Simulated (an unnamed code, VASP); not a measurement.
**PtS2 in two plane-wave programs**

Wanted: the spread between two codes on one cell, functional and k mesh. Of the first pair: The structure shown is the end of the unnamed-code relaxation below.

Method: plane waves, with VASP 6.6.1 beside it; PBE with D3(BJ), in the unnamed code.

## 1. Starting point

The cell holds 3 atoms: 1 Pt and 2 S. Cell: a = 3.541 Å, b = 3.541 Å, c = 28.600 Å, α = 90.0°, β = 90.0°, γ = 120.0°. Vacuum lies along c.

Coordinates:

```cif
data_structure
_symmetry_space_group_name_H-M 'P 1'
_symmetry_Int_Tables_number 1
_cell_length_a 3.5415
_cell_length_b 3.5415
_cell_length_c 28.6000
_cell_angle_alpha 90.000
_cell_angle_beta 90.000
_cell_angle_gamma 120.000
_cell_volume 310.64
loop_
_atom_site_label
_atom_site_type_symbol
_atom_site_fract_x
_atom_site_fract_y
_atom_site_fract_z
_atom_site_occupancy
Pt1 Pt 0.00000 0.00000 0.32168 1
S2 S 0.33333 0.66667 0.36510 1
S3 S 0.66667 0.33333 0.27826 1
```

## 2. The unnamed code: relaxation, PBE with D3(BJ)

The unnamed code runs on its PAW soft_1 files.

This run makes the geometry at which the two programs are then compared.

The input, input.yaml:

```yaml
crystal:
  lattice:
    - [3.5413300744, 0.0, 0.0]
    - [-1.7706650372, 3.0668818076, 0.0]
    - [0.0, 0.0, 28.5999712]
  atoms:
    - { symbol: Pt, position: [0.0, 0.0, 0.3216786456] }
    - { symbol: S, position: [0.3333333333, 0.6666666667, 0.3651004998] }
    - { symbol: S, position: [0.6666666667, 0.3333333333, 0.2782567914] }
  periodic: [true, true, false]
kpoints:
  mp_grid: { grid: [9, 9, 1] }
hamiltonian:
  xc: pbe
  dispersion: d3bj
  pseudopotentials: { kind: paw, paw: { folder: soft_1 } }
scf:
  occupations: { method: fixed }
output:
  forces: true
  stress: true
  eigenvalues: true
relax:
  adjacent_minimum: "off"
  f_tol: 0.001
  max_steps: 60
  cell: { stress_2d_tol: 0.002 }
```

Command:

```sh
$ dft run input.yaml --threads 8 --pin off --max-ram 20480MiB --backend cpu --events-out ev --progress --plain --runs-dir out
```

Numbers of over 12 decimals in the logs are rounded to 6 here.

The log of the run:

```text
Engine: dft, aarch64-unknown-linux-gnu
Pseudopotentials: kind: paw
Pseudopotential: Pt, paw, valence charge 18, recommended cutoff 420 eV (normal), soft_1/Pt.paw
Pseudopotential: S, paw, valence charge 6, recommended cutoff 420 eV (normal), soft_1/S.paw
Functional definition: PBE
  parameter kappa = 0.804
  parameter beta = 0.066725
  exchange = pbe_x(kappa = kappa, mu = beta*pi^2/3)
  correlation = pbe_c(beta = beta)
Crystal: 3 atoms, lattice volume = 310.620 Å³
Basis set: ecut = 420 eV, 5993 PW (Γ), exchange–correlation on 48×48×384 points (8 copies of the dense FFT grid, shifted against one another)
Bands: 19, of which v1, the nominal top of the filled ones, is band 15 counted from 1 (14 counted from 0)
Symmetry: 12 space group operations
Space group: P-3m1 (ITA 164), of the structure as read, at distance tolerance 6.8e-5 Å
k-points: 12 of 81
Non-local potential: Pt, projectors of the file, l = 0: 3, l = 1: 2, l = 2: 2, l = 3: 1
Non-local potential: S, projectors of the file, l = 0: 2, l = 1: 2, l = 2: 1
PAW form: soft (Blöchl's): semilocal exchange-correlation on the pseudo side does not see the compensation charge
PAW one-centre angular grid: Pt, 590 points (default); XC on 64 Gauss nodes
PAW one-centre angular grid: S, 110 points (default); XC on 64 Gauss nodes
Initial density: superposition of atomic densities (neutral atoms: chi_scale 0, normalization atom)
Initial wavefunctions: pseudopotential atomic-orbital guess
Functional: x = pbe(κ = 0.804, μ = 0.219515), c = pbe(β = 0.066725)
SCF iter   1: F=—  HF=-14332.096173 eV  |F-HF|=—  |Δ(HF+E_count)|=         —  Δρ=4.31e-2  dr2=7.02e0  ethr=3.10e-3  ⟨swp⟩=7.8  Hψ=1474  notcnv=0  defer=23
preconditioner: auto → none  [insulator: Δε(μ)=1.784 eV  Ē_g=9.248 eV  n_scr=16 (ndim 8)  ℏωp=9.9 eV  f_vac=0.778  ε∞_Penn≈2.1]
SCF iter   2: F=—  HF=-14333.225779 eV  |F-HF|=—  |Δ(HF+E_count)|=    1.13e0  Δρ=4.34e-2  dr2=1.20e1  ethr=3.10e-3  ⟨swp⟩=5.5  Hψ=882  notcnv=0  defer=24
SCF iter   3: F=—  HF=-14330.867702 eV  |F-HF|=—  |Δ(HF+E_count)|=    2.36e0  Δρ=1.24e-2  dr2=5.61e-1  ethr=3.10e-3  ⟨swp⟩=4.8  Hψ=769  notcnv=0  defer=24
SCF iter   4: F=—  HF=-14330.771116 eV  |F-HF|=—  |Δ(HF+E_count)|=   9.66e-2  Δρ=3.07e-3  dr2=3.30e-2  ethr=1.87e-3  ⟨swp⟩=3.5  Hψ=515  notcnv=0  defer=24
SCF iter   5: F=—  HF=-14330.765234 eV  |F-HF|=—  |Δ(HF+E_count)|=   5.88e-3  Δρ=7.76e-4  dr2=2.86e-3  ethr=1.10e-4  ⟨swp⟩=3.8  Hψ=533  notcnv=0  defer=24
SCF iter   6: F=—  HF=-14330.764647 eV  |F-HF|=—  |Δ(HF+E_count)|=   5.87e-4  Δρ=2.02e-4  dr2=3.87e-4  ethr=9.53e-6  ⟨swp⟩=4.2  Hψ=561  notcnv=0  defer=24
SCF iter   7: F=—  HF=-14330.764567 eV  |F-HF|=—  |Δ(HF+E_count)|=   7.97e-5  Δρ=3.50e-5  dr2=5.63e-6  ethr=1.29e-6  ⟨swp⟩=3.2  Hψ=429  notcnv=0  defer=24
SCF iter   8: F=—  HF=-14330.764664 eV  |F-HF|=—  |Δ(HF+E_count)|=   9.73e-5  Δρ=7.02e-6  dr2=2.35e-7  ethr=1.88e-8  ⟨swp⟩=4.1  Hψ=570  notcnv=0  defer=24
iter 9 did not close the SCF: its close was put off until two iterations running show no level that it waits for move by more than its bar (scf_convergence_deferred on its scf_iter line)
SCF iter   9: F=-14330.764664 eV  HF=-14330.764664 eV  |F-HF|=3.55e-9  |Δ(HF+E_count)|=   3.09e-8  Δρ=1.86e-6  dr2=7.47e-9  ethr=3.33e-10  ⟨swp⟩=21.9  Hψ=2415  notcnv=0
iter 10 did not close the SCF: its close was put off until two iterations running show no level that it waits for move by more than its bar (scf_convergence_deferred on its scf_iter line)
SCF iter  10: F=-14330.764664 eV  HF=-14330.764664 eV  |F-HF|=1.04e-10  |Δ(HF+E_count)|=  3.60e-10  Δρ=3.00e-7  dr2=1.84e-10  ethr=2.49e-11  ⟨swp⟩=3.0  Hψ=884  notcnv=0
SCF iter  11: F=-14330.764664 eV  HF=-14330.764664 eV  |F-HF|=1.64e-11  |Δ(HF+E_count)|=  4.73e-11  Δρ=7.38e-8  dr2=1.14e-11  ethr=1.00e-12  ⟨swp⟩=2.1  Hψ=791  notcnv=0
SCF 1 converged in 11 iterations: F = -14330.764664 eV  dr2 = 1.14e-11
  greatest PAW one-centre occupation: 1.000 electrons in one spin orbital (limit 2), on the Pt atom at site 0 (counted from 0), in its partial waves of l = 0
relax step   1: F+E_penalty+E_count = -14330.76466408 eV  Δ(F+E_penalty+E_count) = +0.000e0 eV  max|allowed force component| = 6.373e-4 eV/Å  Δτ_max = 0.0000 Å  P = +0.007 N/m  Ω = 310.620 Å³  fix = [c, alpha, beta]  reactions: c +0.000 N/m  (11 SCF iters, dr2 threshold 1.00e-7 eV, accepted)
[...]
relax step   2: F+E_penalty+E_count = -14330.76466304 eV  Δ(F+E_penalty+E_count) = +1.039e-6 eV  max|allowed force component| = 4.772e-6 eV/Å  Δτ_max = 0.0000 Å  P = +0.001 N/m  Ω = 310.645 Å³  energy of the carried Pulay correction = -1.222e-6 eV  fix = [c, alpha, beta]  reactions: c +0.000 N/m  (5 SCF iters, dr2 threshold 7.71e-11 eV, accepted)
[...]
relax step   3: F+E_penalty+E_count = -14330.76466545 eV  Δ(F+E_penalty+E_count) = -2.410e-6 eV  max|allowed force component| = 5.928e-6 eV/Å  Δτ_max = 0.0000 Å  P = +0.001 N/m  Ω = 310.645 Å³  fix = [c, alpha, beta]  reactions: c +0.000 N/m  stress off target by 5.40e-4 N/m on what of the cell is left free  SCF on the basis re-selected at this cell (its energy is not comparable with the rows above)  (10 SCF iters)
basis re-selected at this cell: Δ(F+E_penalty+E_count) = -2.410e-6 eV, ΔP = -0.000 N/m vs the last step (what re-selecting the basis moved, of the pressure what is left beyond the Pulay correction that the steps carried, after the strain that the cell walked since its last selection, with what the two solves' SCF thresholds leave and, on support functions, any second-order correction that the steps lacked; it is no m [...]
SCF converged after 10 iterations
Free energy (F): -14330.764665 eV
Harris-Foulkes:  -14330.764665 eV  (|F-HF|=4.00e-11)
Internal energy: -14330.764665 eV  (E = F + TS)
E sigma→0 (E₀):  -14330.764665 eV
Fermi energy:    -6.378656 eV
--- Per-component energies (eV) ---
  E_band       = -807.750947
  E_kinetic    = 805.345346
  E_local      = -47977.436449  (includes V_loc(G=0)·N_el)
  E_nonlocal   = 271.799649
  E_hartree    = 23432.294687
  E_xc         = -409.289053
  E_vxc        = -435.666445  (∫ρ·V_xc dr)
  E_paw        = -10700.379682  (= ΣΔE_a)
  E_vpaw       = -336.383533  (= ΣTr[D̂ρ^β])
  E_aug_tail   = 0.001112  (compensation charges beyond the density's cutoff)
  E_ewald      = 20247.727194
  E_disp       = -0.827471  (pairwise vdW)
  E_smearing   = -0.000000  (= −TS)
  E_closure    = -0.000000  (closes the sum)
  Σ components = -14330.764665   (vs F -14330.764665, Δ=0.00e0)
--- Forces (eV/Å), atoms counted from 1 ---
  atom   1  Pt    -0.00000000    -0.00000000     0.00000000
  atom   2  S      0.00000000     0.00000000    -0.00000593
  atom   3  S     -0.00000000    -0.00000000     0.00000593
  max |Σ_I F_I| component: 1.05e-30 eV/Å
--- 2D stress c σ (N/m, compression-positive) ---
        0.000540      -0.000000      -0.000000
       -0.000000       0.000540       0.000000
       -0.000000       0.000000       0.000000
  P = ½ c Tr σ = 0.0005 N/m
--- Band table (eV; the first three rows and the last of 12) ---
  k-point 0: bands = [... 11 lower, -7.1700, -7.0568, -6.5869, -6.5869, -3.1022, -3.1022, -0.9146, -0.5564]
  k-point 1: bands = [... 11 lower, -7.7423, -6.8323, -6.5225, -6.3787, -3.7847, -3.2940, -0.5679, -0.2818]
  k-point 2: bands = [... 11 lower, -8.3026, -6.6397, -6.6142, -6.4605, -4.5428, -3.5281, 0.0385, 0.2281]
  k-point 11: bands = [... 11 lower, -8.8099, -8.6453, -7.0429, -7.0429, -4.1716, -4.1716, 0.5255, 2.6104]
--- Relaxed structure (2 steps of the walk, 2 accepted, 1 SCFs on fresh bases) ---
  F+E_penalty+E_count = -14330.76466545 eV   max|allowed force component| = 5.928e-6 eV/Å   (the final SCF, on the basis selected at the relaxed cell)
  cell:  # Å, volume = 310.6445 Å³
    - [3.541471, 0.0, 0]
    - [-1.770736, 3.067004, 0]
    - [0, 0, 28.5999712]
  atoms:
    - { symbol: Pt, position: [0, 0, 0.3216786456] }
    - { symbol: S, position: [0.333333, 0.666667, 0.365099] }
    - { symbol: S, position: [0.666667, 0.333333, 0.278258] }
```

The job ended after 3.1 s (8 threads of Arm Neoverse V1, shared host; peak memory 0.68 GiB).

## 3. VASP: single point, PBE with D3(BJ), relaxed cell, pair 1

The same cell, functional and mesh now go to VASP, with its own data sets.

Lines of VASP's logs that name or quote its potential files are left out.

The input, INCAR:

```
SYSTEM = PtS2
PREC = Accurate
ENCUT = 400
EDIFF = 1E-06
NELM = 120
ISMEAR = 0
SIGMA = 0.01
LREAL = .FALSE.
ALGO = Normal
GGA = PE
IVDW = 12
NBANDS = 17
LASPH = .TRUE.
LORBIT = 11
LWAVE = .FALSE.
LCHARG = .FALSE.
ISIF = 2
LDIPOL = .TRUE.
IDIPOL = 3
DIPOL = 0.5 0.5 0.322
LVHAR = .TRUE.
GGA_COMPAT = .FALSE.
EFERMI = MIDGAP
NELMDL = -8
KPAR = 2
```

The input, POSCAR:

```
PtS2
1.0
    3.5414714753      0.0000000000      0.0000000000
   -1.7707357377      3.0670042644      0.0000000000
    0.0000000000      0.0000000000     28.5999712000
Pt S
1 2
Direct
    0.0000000000      0.0000000000      0.3216786456
    0.3333333333      0.6666666667      0.3650994593
    0.6666666667      0.3333333333      0.2782578319
```

The input, KPOINTS:

```
Automatic mesh
0
Gamma
9 9 1
0 0 0
```

The projector-augmented-wave data sets are Pt and S (PBE family, release 64).

Command:

```sh
$ mpirun -np 2 vasp_std
```

The log of the run:

```text
[banner, memory and clock lines left out]
running    2 mpi-ranks, on    1 nodes
 distrk:  each k-point on    1 cores,    2 groups
 distr:  one band on    1 cores,    1 groups

 POSCAR found type information on POSCAR PtS
 POSCAR found :  2 types and       3 ions
 LDA part: xc-table for (Slater+PW92), standard interpolation
 POSCAR, INCAR and KPOINTS ok, starting setup
 FFT: planning ... GRIDC
 FFT: planning ... GRID_SOFT
 FFT: planning ... GRID
 WAVECAR not read
 entering main loop
       N       E                     dE             d eps       ncg     rms          rms(c)
DAV:   1     0.166963155757E+03    0.16696E+03   -0.63225E+03   408   0.752E+02
DAV:   2     0.155096689231E+01   -0.16541E+03   -0.15734E+03   676   0.160E+02
DAV:   3    -0.164965243694E+02   -0.18047E+02   -0.17626E+02   504   0.673E+01
DAV:   4    -0.168208919643E+02   -0.32437E+00   -0.32395E+00   598   0.109E+01
DAV:   5    -0.168267473280E+02   -0.58554E-02   -0.58539E-02   598   0.138E+00
DAV:   6    -0.168269736055E+02   -0.22628E-03   -0.22628E-03   622   0.251E-01
DAV:   7    -0.168269775405E+02   -0.39350E-05   -0.39350E-05   582   0.269E-02
DAV:   8    -0.168269777320E+02   -0.19152E-06   -0.19149E-06   493   0.529E-03    0.175E+01
DAV:   9    -0.156961362661E+02    0.11308E+01   -0.75553E+00   483   0.255E+01    0.114E+01
DAV:  10    -0.155193185410E+02    0.17682E+00   -0.20390E+00   464   0.142E+01    0.454E+00
DAV:  11    -0.154569336178E+02    0.62385E-01   -0.14784E-01   525   0.380E+00    0.974E-01
DAV:  12    -0.154517406598E+02    0.51930E-02   -0.33817E-02   515   0.159E+00    0.261E-01
DAV:  13    -0.154519819817E+02   -0.24132E-03   -0.22323E-03   553   0.328E-01    0.294E-01
DAV:  14    -0.154519980857E+02   -0.16104E-04   -0.34338E-05   621   0.457E-02    0.307E-01
DAV:  15    -0.154536446534E+02   -0.16466E-02   -0.43503E-03   505   0.335E-01    0.983E-01
DAV:  16    -0.154580656290E+02   -0.44210E-02   -0.54676E-03   505   0.361E-01    0.193E+00
DAV:  17    -0.154527462682E+02    0.53194E-02   -0.37577E-02   487   0.941E-01    0.682E-01
DAV:  18    -0.154525805762E+02    0.16569E-03   -0.48579E-04   522   0.138E-01    0.514E-01
DAV:  19    -0.154522579897E+02    0.32259E-03   -0.56986E-04   501   0.122E-01    0.199E-01
DAV:  20    -0.154522151678E+02    0.42822E-04   -0.10951E-04   533   0.510E-02    0.770E-02
DAV:  21    -0.154522124384E+02    0.27294E-05   -0.22655E-05   519   0.236E-02    0.148E-02
DAV:  22    -0.154522132544E+02   -0.81591E-06   -0.92018E-07   501   0.571E-03
   1 F= -.16279880E+02 E0= -.16279880E+02  d E =0.000000E+00
```

OUTCAR, selected parts (step 3):

```text
ion  position               nearest neighbor table
   1  0.000  0.000  0.322-   2 2.39   3 2.39   2 2.39   3 2.39   2 2.39   3 2.39
   2  0.333  0.667  0.365-   1 2.39   1 2.39   1 2.39
   3  0.667  0.333  0.278-   1 2.39   1 2.39   1 2.39

  LATTYP: Found a hexagonal cell.
 ALAT       =     3.5414714753
 C/A-ratio  =     8.0757310625

 Subroutine GETGRP returns: Found 12 space group operations
 (whereof  6 operations were pure point group operations)

The static configuration has the point symmetry C_3v.
 The point group associated with its full space group is D_3d.

 Found     12 irreducible k-points:

   k-points           NKPTS =     12   k-points in BZ     NKDIM =     12   number of bands    NBANDS=     17

   dimension x,y,z NGX =    24 NGY =   24 NGZ =  192
   dimension x,y,z NGXF=    48 NGYF=   48 NGZF=  384

   ENCUT  =  400.0 eV  29.40 Ry    5.42 a.u.   5.78  5.78 46.64*2*pi/ulx,y,z

   NELECT =      22.0000    total number of electrons

 k-points in reciprocal lattice and weights: Automatic mesh
   0.00000000  0.00000000  0.00000000       0.012
   0.11111111  0.00000000  0.00000000       0.074
   0.22222222  0.00000000  0.00000000       0.074
   0.33333333  0.00000000  0.00000000       0.074
   0.44444444  0.00000000  0.00000000       0.074
   0.11111111  0.11111111  0.00000000       0.074
   0.22222222  0.11111111  0.00000000       0.148
   0.33333333  0.11111111  0.00000000       0.148
   0.44444444  0.11111111  0.00000000       0.074
   0.22222222  0.22222222  0.00000000       0.074
   0.33333333  0.22222222  0.00000000       0.148
   0.33333333  0.33333333  0.00000000       0.025

 dipolmoment           0.000000      0.000000      0.000005 electrons x Angstroem

 average (electrostatic) potential at core
       1 -78.3738       2 -95.3648       3 -95.3648

 E-fermi :  -3.2910

 k-point     1 :       0.0000    0.0000    0.0000
  band No.  band energies     occupation
    ...
      7      -7.0544      2.00000
      8      -5.0116      2.00000
      9      -4.8847      2.00000
     10      -4.4142      2.00000
     11      -4.4142      2.00000
     12      -0.9370      0.00000
     13      -0.9370      0.00000
     14       1.2435      0.00000
     15       1.6106      0.00000
     16       2.0507      0.00000
    ...

 k-point     2 :       0.1111    0.0000    0.0000
  band No.  band energies     occupation
    ...
      7      -7.1730      2.00000
      8      -5.5777      2.00000
      9      -4.6616      2.00000
     10      -4.3499      2.00000
     11      -4.2106      2.00000
     12      -1.6183      0.00000
     13      -1.1286      0.00000
     14       1.5847      0.00000
     15       1.8666      0.00000
     16       2.3387      0.00000
    ...

 k-point     3 :       0.2222    0.0000    0.0000
  band No.  band energies     occupation
    ...
      7      -7.3321      2.00000
      8      -6.1347      2.00000
      9      -4.4753      2.00000
     10      -4.4418      2.00000
     11      -4.2932      2.00000
     12      -2.3714      0.00000
     13      -1.3626      0.00000
     14       2.2018      0.00000
     15       2.3771      0.00000
     16       2.6285      0.00000
    ...

 Edisp (eV)   -0.82767

  Total      -0.17589    -0.17589    -0.11699     0.00000    -0.00000    -0.00000
  in kB      -0.90719    -0.90719    -0.60341     0.00000    -0.00000    -0.00000
  external pressure =       -0.81 kB  Pullay stress =        0.00 kB

  energy-cutoff  :      400.00
  volume of cell :      310.64
      direct lattice vectors                 reciprocal lattice vectors
     3.541471475  0.000000000  0.000000000     0.282368503  0.163025531  0.000000000
    -1.770735738  3.067004264  0.000000000     0.000000000  0.326051063  0.000000000
     0.000000000  0.000000000 28.599971200     0.000000000  0.000000000  0.034965070

 POSITION                                       TOTAL-FORCE (eV/Angst)
 -----------------------------------------------------------------------------------
      0.00000      0.00000      9.20000         0.000000     -0.000000     -0.000000
     -0.00000      2.04467     10.44183        -0.000000      0.000000     -0.039031
      1.77074      1.02233      7.95817         0.000000     -0.000000      0.039031
 -----------------------------------------------------------------------------------
    total drift:                                0.000000      0.000000      0.000056

  FREE ENERGIE OF THE ION-ELECTRON SYSTEM (eV)
  ---------------------------------------------------
  free  energy   TOTEN  =       -16.2798804616 eV

  energy  without entropy=      -16.2798804616  energy(sigma->0) =      -16.27988046

 vacuum level on the upper side and lower side of the slab         2.155         2.155

 total charge
# of ion       s       p       d       tot
------------------------------------------
    1        0.693   0.780   7.967   9.441
    2        1.359   2.279   0.000   3.638
    3        1.359   2.279   0.000   3.638
--------------------------------------------------
tot          3.411   5.338   7.967  16.716

[... 3 further parts left out ...]
```

The run ends at a pressure of -0.08 GPa, with forces up to 0.039 eV/Å.

## 4. Differences

Known differences besides the potentials themselves: fixed occupations in the unnamed code, narrow Gaussian smearing in VASP; the unnamed code cuts the interaction across the vacuum, VASP repeats the sheet with a dipole correction (LDIPOL); the data sets hold 30 valence electrons in the unnamed code (on its PAW soft_1 files) and 22 in VASP; the cutoff is 420 eV in the unnamed code and 400 eV in VASP. Total energies have different zeros and are not compared.

The two programs side by side:

| quantity | unnamed code | VASP | difference |
| --- | --- | --- | --- |
| gap on the k mesh (eV) | 1.836 | 1.839 | -0.003 |

The largest component of a force difference here is 39 meV/Å. A gap on the mesh is an upper bound, since the band edges may lie between its points; neither run holds spin-orbit coupling, which can move the band edges of a compound of Pt. Where the cell holds vacuum, a pressure given here is an average over it and none of the material.

## 5. Other set-ups

Further runs change the set-up of one program: the unnamed code's method, potentials or start, or VASP's data sets, cutoff or form of LDA. The table gives the unnamed code less VASP for each quantity, since a change that brings one quantity closer may part another.

| run | r.m.s. force difference (meV/Å) | gap on the k mesh (eV) |
| --- | --- | --- |
| as above | 18 | -0.0034 |
| VASP with the data sets Pt_sv_GW and S and a cutoff of 430 eV | 5.6 | -0.0056 |

## 6. The unnamed code: relaxation, PBE with D3(BJ)

The two programs are compared at the cell with which this relaxation starts, whose forces are those of its first step.

The structure compared here is the start of the unnamed-code relaxation; VASP solves that cell, so the two are compared at the walk's first step.

input.yaml, the sections that differ from step 2:

```yaml
crystal:
  lattice:
    - [3.54, 0.0, 0.0]
    - [-1.77, 3.06573, 0.0]
    - [0.0, 0.0, 18.4]
  atoms:
    - { symbol: Pt, position: [0.0, 0.0, 0.5] }
    - { symbol: S, position: [0.333333, 0.666667, 0.565217] }
    - { symbol: S, position: [0.666667, 0.333333, 0.434783] }
  periodic: [true, true, false]
scf:
  occupations: { method: gaussian, width: 0.02 }
relax:
  adjacent_minimum: "off"
  f_tol: 0.004
  max_steps: 80
  cell: { stress_2d_tol: 0.01 }
# kpoints, hamiltonian, output: as in step 2
```

Command:

```sh
$ dft run input.yaml --threads 8 --pin off --max-ram 20480MiB --backend cpu --events-out ev --progress --plain --runs-dir out
```

The log of the run:

```text
[...]
--- Band table (eV; the first three rows and the last of 12) ---
[...]
--- Relaxed structure (4 steps of the walk, 4 accepted, 1 SCFs on fresh bases) ---
[...]
cell:  # Å, volume = 310.6197 Å³
    - [3.541330, 0, 0]
    - [-1.770665, 3.066882, 0]
    - [0, 0, 28.5999712]
  atoms:
    - { symbol: Pt, position: [0, 0, 0.321679] }
    - { symbol: S, position: [0.333333, 0.666667, 0.365100] }
    - { symbol: S, position: [0.666667, 0.333333, 0.278257] }
[key lines of the parts left out:]
SCF converged after 8 iterations
Free energy (F): -14330.764664 eV
Fermi energy:    -5.460601 eV
P = ½ c Tr σ = 0.0069 N/m
```

The job ended after 4.7 s (8 threads of Arm Neoverse V1, shared host; peak memory 0.69 GiB).

(Continued in part 2 of 2.)

[Lines on the potential files, build, host, timing and source positions are cut from VASP's logs without a mark.]

[Logs are printed without paths, hosts, clocks, repeated set-up lines and the standing remarks that a program may print on its own settings, such as how far it seeks lower states.]

[Hosts, paths, dates, database ids (printed as entryN), source tags and the programs' standing remarks are cut or masked in the printed files.]
